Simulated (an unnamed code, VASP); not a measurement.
# Cross-check of Bi2Te3 (Tellurobismuthite) between VASP and the unnamed code, part 2 of 2

Aim: how closely do two programs agree when they are given the same cell, functional and k mesh?

VASP 6.6.1 and the unnamed code.

So far: Starting point; VASP: G0W0 gap, PBE.

**3. The unnamed code: G0W0 gap, PBE**

Level of this step: the unnamed code beside VASP: G0W0 on Kohn-Sham DFT, plane waves, PBE, G0W0 (unnamed code).

The unnamed code runs on its default PAW (the set named soft_2) files.

The same cell, functional and mesh now go to the unnamed code, which takes its cutoff from its data sets.

File input.yaml:

```yaml
crystal:
  lattice:
    - [2.193, 1.2661291403, 10.1656666667]
    - [-2.193, 1.2661291403, 10.1656666667]
    - [0.0, -2.5322582807, 10.1656666667]
  atoms:
    - { symbol: Bi, position: [0.4, 0.4, 0.4] }
    - { symbol: Bi, position: [0.6, 0.6, 0.6] }
    - { symbol: Te, position: [0.0, 0.0, 0.0] }
    - { symbol: Te, position: [0.2095, 0.2095, 0.2095] }
    - { symbol: Te, position: [0.7905, 0.7905, 0.7905] }
hamiltonian:
  xc: pbe
  pseudopotentials: { kind: paw }
kpoints:
  mp_grid: { grid: [4, 4, 4] }
scf:
  occupations: { method: fixed }
gw:
  n_empty_bands: 830
  ecut_chi: 170.0
  qp_bands: [v2, c2]
  qp_kpoints: band_edges
  screening: { model: contour_deformation }
```

On the command line:

```
$ dft run input.yaml --threads 4 --pin off --max-ram 9216MiB --backend cpu --events-out ev --progress --plain --runs-dir out
```

Numbers of over 12 decimals in the logs are rounded to 6 here.

The log of the run:

```text
Engine: dft, aarch64-unknown-linux-gnu
Pseudopotentials: kind: paw
Pseudopotential: Bi, paw, valence charge 15, recommended cutoff 420 eV (normal), Bi.paw
Pseudopotential: Te, paw, valence charge 16, recommended cutoff 420 eV (normal), Te.paw
Functional definition: PBE
  parameter kappa = 0.804
  parameter beta = 0.066725
  exchange = pbe_x(kappa = kappa, mu = beta*pi^2/3)
  correlation = pbe_c(beta = beta)
Crystal: 5 atoms, lattice volume = 169.357 Å³
Basis set: ecut = 420 eV, 3345 PW (Γ)
Bands: 47, of which v1, the nominal top of the filled ones, is band 39 counted from 1 (38 counted from 0)
Symmetry: 12 space group operations
Space group: R-3m (ITA 166), of the structure as read, at distance tolerance 5.5e-5 Å
k-points: 13 of 64
Non-local potential: Bi, projectors of the file, l = 0: 2, l = 1: 2, l = 2: 2, l = 3: 2
Non-local potential: Te, projectors of the file, l = 0: 2, l = 1: 2, l = 2: 2, l = 3: 2
PAW form: soft (Blöchl's): semilocal exchange-correlation on the pseudo side does not see the compensation charge
PAW one-centre angular grid: Bi, 590 points (default); XC on 64 Gauss nodes
PAW one-centre angular grid: Te, 590 points (default); XC on 64 Gauss nodes
Initial density: superposition of atomic densities (neutral atoms: chi_scale 0, normalization atom), corrected by the library's trained network
Initial wavefunctions: pseudopotential atomic-orbital guess
Functional: x = pbe(κ = 0.804, μ = 0.219515), c = pbe(β = 0.066725)
SCF iter   1: F=—  HF=-45734.113925 eV  |F-HF|=—  |Δ(HF+E_count)|=         —  Δρ=1.01e-3  dr2=2.67e-3  ethr=1.77e-3  ⟨swp⟩=5.2  Hψ=2030  notcnv=0  defer=71
preconditioner: auto → Resta (q_TF=auto, 2.398 Å⁻¹)  ε∞=4.2  [insulator: Δε(μ)=0.295 eV  Ē_g=8.431 eV  n_scr=42 (ndim 8)  ℏωp=15.1 eV  f_vac=0.015  ε∞_Penn≈4.2]
SCF iter   2: F=—  HF=-45734.110771 eV  |F-HF|=—  |Δ(HF+E_count)|=   3.15e-3  Δρ=5.24e-4  dr2=5.06e-4  ethr=3.43e-6  ⟨swp⟩=2.9  Hψ=1308  notcnv=0  defer=76
SCF iter   3: F=—  HF=-45734.110949 eV  |F-HF|=—  |Δ(HF+E_count)|=   1.78e-4  Δρ=2.10e-4  dr2=7.17e-5  ethr=6.48e-7  ⟨swp⟩=2.0  Hψ=920  notcnv=0  defer=75
SCF iter   4: F=—  HF=-45734.111007 eV  |F-HF|=—  |Δ(HF+E_count)|=   5.82e-5  Δρ=7.22e-5  dr2=1.24e-5  ethr=9.20e-8  ⟨swp⟩=2.0  Hψ=769  notcnv=0  defer=62
SCF iter   5: F=—  HF=-45734.111013 eV  |F-HF|=—  |Δ(HF+E_count)|=   6.42e-6  Δρ=3.33e-5  dr2=8.34e-6  ethr=1.59e-8  ⟨swp⟩=2.0  Hψ=769  notcnv=0  defer=70
SCF iter   6: F=—  HF=-45734.111013 eV  |F-HF|=—  |Δ(HF+E_count)|=   2.07e-7  Δρ=9.86e-6  dr2=1.72e-7  ethr=1.07e-8  ⟨swp⟩=2.0  Hψ=644  notcnv=0  defer=71
SCF iter   7: F=-45734.111013 eV  HF=-45734.111013 eV  |F-HF|=1.24e-10  |Δ(HF+E_count)|=   2.63e-7  Δρ=2.79e-6  dr2=1.35e-8  ethr=1.28e-10  ⟨swp⟩=11.3  Hψ=2739  notcnv=0
SCF 1 converged in 7 iterations: F = -45734.111013 eV  dr2 = 1.35e-8
  greatest PAW one-centre occupation: 0.998 electrons in one spin orbital (limit 2), on the Te atom at site 4 (counted from 0), in its partial waves of l = 2
NSCF: frozen V_eff on 13 k-points
G₀W₀ screening: q 1/13
G₀W₀ screening: q 2/13 (q-point 5)
G₀W₀ screening: q 3/13 (q-point 2)
G₀W₀ screening: q 4/13
G₀W₀ screening: q 5/13 (q-point 6)
G₀W₀ screening: q 6/13 (q-point 9)
G₀W₀ screening: q 7/13 (q-point 10)
G₀W₀ screening: q 8/13 (q-point 11)
G₀W₀ screening: q 9/13 (q-point 12)
G₀W₀ screening: q 10/13 (q-point 3)
G₀W₀ screening: q 11/13 (q-point 7)
G₀W₀ screening: q 12/13 (q-point 8)
G₀W₀ screening: q 13/13
G₀W₀ self-energy: k 1/8
G₀W₀ self-energy: k 2/8
G₀W₀ self-energy: k 3/8
G₀W₀ self-energy: k 4/8
G₀W₀ self-energy: k 5/8
G₀W₀ self-energy: k 6/8
G₀W₀ self-energy: k 7/8
G₀W₀ self-energy: k 8/8
NSCF: frozen V_eff on 1 k-points
NSCF: frozen V_eff on 1 k-points
[...]
SCF converged after 7 iterations
Free energy (F): -45734.111013 eV
Harris-Foulkes:  -45734.111013 eV  (|F-HF|=1.24e-10)
Internal energy: -45734.111013 eV  (E = F + TS)
E sigma→0 (E₀):  -45734.111013 eV
Fermi energy:    9.314846 eV
--- Per-component energies (eV) ---
  E_band       = -991.294221
  E_kinetic    = 1144.303925
  E_local      = -6864.172671  (includes V_loc(G=0)·N_el)
  E_nonlocal   = 191.572954
  E_hartree    = 3425.134528
  E_xc         = -676.467751
  E_vxc        = -601.883998  (∫ρ·V_xc dr)
  E_paw        = -35312.456866  (= ΣΔE_a)
  E_vpaw       = -1711.382687  (= ΣTr[D̂ρ^β])
  E_aug_tail   = -0.001460  (compensation charges beyond the density's cutoff)
  E_ewald      = -7642.023672
  E_smearing   = -0.000000  (= −TS)
  E_closure    = -0.000000  (closes the sum)
  Σ components = -45734.111013   (vs F -45734.111013, Δ=0.00e0)
--- Band table (eV; the first three rows and the last of 13) ---
  k-point 0: bands = [... 35 lower, 7.6072, 8.4498, 8.4498, 9.3148, 9.6120, 9.9675, 9.9675, 11.2870, ... 4 higher]
  k-point 1: bands = [... 35 lower, 7.2935, 8.3348, 8.4376, 8.7001, 10.3347, 10.7445, 10.7789, 11.8306, ... 4 higher]
  k-point 2: bands = [... 35 lower, 6.4065, 6.9024, 8.4003, 8.8063, 9.8946, 10.3731, 12.0634, 12.1010, ... 4 higher]
  k-point 12: bands = [... 35 lower, 7.9025, 8.1598, 8.1598, 8.8749, 10.1603, 10.4495, 10.4495, 10.9607, ... 4 higher]
--- G₀W₀: contour deformation, 8 samples at zero and on the imaginary axis and 1 off it, 64 q-points, 830 empty bands' worth ---
  eigenvalues of the whole cell's RPA ε∞ on this k-mesh (on a slab, of 1 + 4πα/V) = 47.3881, 47.3881, 54.4036; static W/v taken at q = 0 is 0.022304
  bands read: the sum over 869 bands ends inside a degenerate multiplet in 1 slot, whose members it reads at an even weight; the widest, k=12: bands 869 to 870 (counted from 1) at 1/2 each
  gw.qp_kpoints: band_edges: 8 of 13 stored k-points solved, in 1 pass; an edge of the gap read off the rows below is read off those points alone
    valence top: of the k-points left out ik 1 came nearest to being solved in a further pass, in band 39 (counted from 1, as in the quasiparticle table): it holds the edge there only if its correction is more favourable than any solved in that band by at least 0.578 eV; those differ by 0.094 eV
    conduction bottom: of the k-points left out ik 1 came nearest to being solved in a further pass, in band 40 (counted from 1, as in the quasiparticle table): it holds the edge there only if its correction is more favourable than any solved in that band by at least 0.691 eV; those differ by 0.060 eV
    ik  band        ε_KS         Σx   Σc(E_QP)       V_xc       Z   E_QP_lin       E_QP  E_QP is
     0    38      8.4498   -15.3293     0.9790   -13.8783  0.7385     7.9664     7.9778  root
     0    39      9.3148   -14.6093    -0.1437   -14.3399  0.7521     8.8944     8.9018  root
     0    40      9.6120   -10.0424    -2.9985   -12.8399  0.7699     9.4112     9.4110  root
     0    41      9.9675   -10.0316    -3.0611   -12.8830  0.7586     9.7582     9.7577  root
     2    38      8.4003   -15.2981     0.9742   -13.8473  0.7382     7.9135     7.9237  root
     2    39      8.8063   -14.7723     0.2884   -14.0409  0.7491     8.3548     8.3632  root
     2    40      9.8946    -9.8159    -3.1086   -12.7273  0.7683     9.6977     9.6974  root
     2    41     10.3731    -9.9764    -3.1401   -12.9172  0.7566    10.1744    10.1738  root
     5    38      7.5378   -14.3934     1.1008   -12.8380  0.7305     7.0731     7.0832  root
     5    39      8.8376   -15.2386     0.4903   -14.2995  0.7476     8.3803     8.3889  root
     5    40     10.4650   -10.2117    -3.2899   -13.3286  0.7582    10.2924    10.2921  root
     5    41     11.6061   -10.7247    -3.7204   -14.2691  0.7366    11.4312    11.4300  root
     6    38      7.7669   -15.1143     1.4236   -13.2243  0.7151     7.2976     7.3005  root
     6    39      8.3572   -14.8921     0.6897   -13.7322  0.7427     7.8771     7.8870  root
     6    40     10.1708    -9.5247    -3.0801   -12.3918  0.7667     9.9580     9.9578  root
     6    41     10.8363    -9.1620    -3.6058   -12.5481  0.7474    10.6174    10.6166  root
     7    38      8.3240   -15.2630     1.0421   -13.7551  0.7349     7.8467     7.8581  root
     7    39      9.0490   -14.2249    -0.1505   -13.9995  0.7527     8.6657     8.6731  root
     7    40      9.9222   -10.4819    -2.9679   -13.2168  0.7579     9.6898     9.6892  root
     7    41     10.1661   -10.1328    -3.1413   -13.0655  0.7527     9.9583     9.9575  root
     8    38      8.5427   -15.3730     0.9213   -13.9831  0.7404     8.0637     8.0741  root
     8    39      9.0360   -14.8756     0.1856   -14.2588  0.7510     8.5967     8.6048  root
     8    40      9.9891   -10.1436    -3.1663   -13.1225  0.7664     9.8020     9.8017  root
     8    41     10.4046   -10.1709    -3.1914   -13.1687  0.7544    10.2115    10.2110  root
    11    38      8.3857   -15.1129     0.8014   -13.8542  0.7397     7.9184     7.9284  root
    11    39      8.5816   -14.9679     0.4725   -14.0385  0.7473     8.1154     8.1247  root
    11    40     10.4636    -9.7587    -3.2646   -12.8345  0.7600    10.2752    10.2749  root
    11    41     10.4927    -9.8909    -3.1888   -12.8803  0.7603    10.2936    10.2932  root
    12    38      8.1598   -15.2913     1.2052   -13.6238  0.7279     7.6876     7.6975  root
    12    39      8.8749   -14.5522     0.1528   -14.0205  0.7476     8.4876     8.4959  root
    12    40     10.1603   -10.2181    -3.2375   -13.2340  0.7494     9.9395     9.9387  root
    12    41     10.4495   -10.2434    -3.2956   -13.3376  0.7443    10.2484    10.2481  root
```

The job ended after 47 min (4 threads of Arm Neoverse V1, shared host; peak memory 4.5 GiB; 3.1 h of CPU time).

Reading the cycles: dr2 is the Hartree energy of the density residual (eV), the measure of convergence; HF is the Harris–Foulkes estimate of the energy, which meets the free energy F at convergence.

**4. Differences**

Known differences besides the potentials themselves: the two programs' PAW sets differ in cores and partial waves; the data sets hold 78 valence electrons in the unnamed code (default PAW (the set named soft_2) files) and 52 in VASP; the cutoff is 420 eV in the unnamed code and 300 eV in VASP; VASP leaves aspherical gradient terms in its spheres out (LASPH is not set), the unnamed code keeps them; the unnamed code integrates over frequency by contour deformation, VASP on a grid of NOMEGA points. Total energies have different zeros and are not compared.

Compared:

| quantity | unnamed code | VASP | difference |
| --- | --- | --- | --- |
| G0W0 gap on the mesh (eV) | 0.52 | 1.02 | -0.51 |
| PBE gap under it (eV) | 0.30 | 0.29 | +0.01 |

VASP's log warns that its frequency grid doesn't suit quasiparticle energies on this mesh.

**5. What came out**

```
difference in G0W0 gap on the mesh (G0W0 gap, PBE) : -0.51 eV
```

What this shows: The difference in G0W0 gap on the mesh is -0.51 eV (G0W0 gap, PBE), beyond the 0.15 eV picked in this series as the mark of a large difference. What causes the difference of the G0W0 gap, PBE pair stays open here. Such differences can come from data sets, numerical settings and the points named under the comparisons, not from the functional's error against experiment.

**Going back to the frequency grid**

The run discussed here is from an earlier part, so its input isn't shown above.

Before these numbers are used, one warning in the log of VASP's G0W0 run needs an answer:

```text
 -----------------------------------------------------------------------------
|                                                                             |
|           W    W    AA    RRRRR   N    N  II  N    N   GGGG   !!!           |
|           W    W   A  A   R    R  NN   N  II  NN   N  G    G  !!!           |
|           W    W  A    A  R    R  N N  N  II  N N  N  G       !!!           |
|           W WW W  AAAAAA  RRRRR   N  N N  II  N  N N  G  GGG   !            |
|           WW  WW  A    A  R   R   N   NN  II  N   NN  G    G                |
|           W    W  A    A  R    R  N    N  II  N    N   GGGG   !!!           |
|                                                                             |
|     Automatic setting of frequency mesh for GW failed. Frequency mesh       |
|     properly not suitable for determining QP energies. Consider             |
|     increasing number of kpoints.                                           |
|                                                                             |
 -----------------------------------------------------------------------------
```

The input set NOMEGA = 48 and nothing else about the grid, which reaches 342 eV with a spacing of 2.13 eV near 10 eV. Its first step, 2.21 eV, is too large beside a starting gap of 0.29 eV. The warning suggests more k points, but the grid itself can be refined on the same mesh. A coarse grid also brings a wide broadening, because the default CSHIFT goes as OMEGAMAX/NOMEGA, and that shifts the quasiparticle levels.

The rerun takes more frequencies, sets the end of the grid's dense part (OMEGAMAX), and fixes CSHIFT so that grid and broadening can be tested one at a time. After a fresh ground state and empty bands, the GW step runs with these changes:

```diff
-NOMEGA = 48
+NOMEGA = 384
+MAXMEM = 1400
+OMEGAMAX = 30
+CSHIFT = 0.2
```

MAXMEM only caps each rank's memory. Started by `mpirun -np 8 vasp_std`, it gives these band edges in OUTCAR:

```text
 k-point   1 :       0.0000    0.0000    0.0000
  band No.  KS-energies  QP-energies   sigma(KS)   V_xc(KS)     V^pw_x(r,r')   Z            occupation Imag(sigma)
    ...
     26       4.8224       4.4695     -11.3577     -10.8845     -11.1643       0.7457       2.0000       0.0110
     27       5.1079       4.9954     -10.2779     -10.1302      -7.3518       0.7617       0.0000      -0.0456
```

All runs of the test:

| run | NOMEGA | OMEGAMAX (eV) | CSHIFT (eV) | spacing near 10 eV (eV) | grid warning | gap (eV) |
| --- | --- | --- | --- | --- | --- | --- |
| first run | 48 | default | default | 2.13 | yes | 1.025 |
| the same again | 48 | default | default | 2.13 | yes | 1.025 |
| test | 192 | 30 | 0.4 | 0.12 | yes | 0.524 |
| test | 192 | 30 | 0.2 | 0.12 | yes | 0.512 |
| rerun | 384 | 30 | 0.2 | 0.11 | no | 0.526 |

Doubling the grid from 192 to 384 points moves the gap by 14 meV, and the warning is gone. By the logs the larger grid is hardly any finer near 10 eV, so it doesn't test the spacing there. Halving the broadening from 0.4 to 0.2 eV moves it by 12 meV. Apart from that spacing, the frequency integration is now good to about 0.03 eV. The first run was on 8 MPI ranks of Intel Xeon Platinum 8488C (Sapphire Rapids), shared host. The new runs used another build of VASP 6.6.1, on 8 MPI ranks of AMD EPYC (Zen 3) in a virtual machine, shared host.

The quasiparticle gap on this mesh is 0.53 eV, not 1.02 eV: the first grid put it 0.50 eV (95 %) too high. The GW correction to the starting gap is +0.24 eV in place of +0.74 eV. Anything else that rests on VASP's first quasiparticle levels still carries the first grid's error. Convergence in the bands, the response cutoff and the k mesh is a separate matter, which this test doesn't settle.

Beside the unnamed code, whose run is unchanged:

| quantity (eV) | unnamed code | VASP, first | VASP, rerun | difference, first | difference, rerun |
| --- | --- | --- | --- | --- | --- |
| G0W0 gap | 0.52 | 1.02 | 0.53 | -0.51 | -0.01 |

The two programs' G0W0 gaps were 0.51 eV apart, and now are 0.01 eV apart. Most of the first difference came from VASP's frequency grid.

[Lines on the potential files, build, host, timing and source positions are cut from VASP's logs without a mark.]

[Logs are printed without paths, hosts, clocks, repeated set-up lines and the standing remarks that a program may print on its own settings, such as how far it seeks lower states.]

[Hosts, paths, dates, database ids (printed as entryN), source tags and the programs' standing remarks are cut or masked in the printed files.]
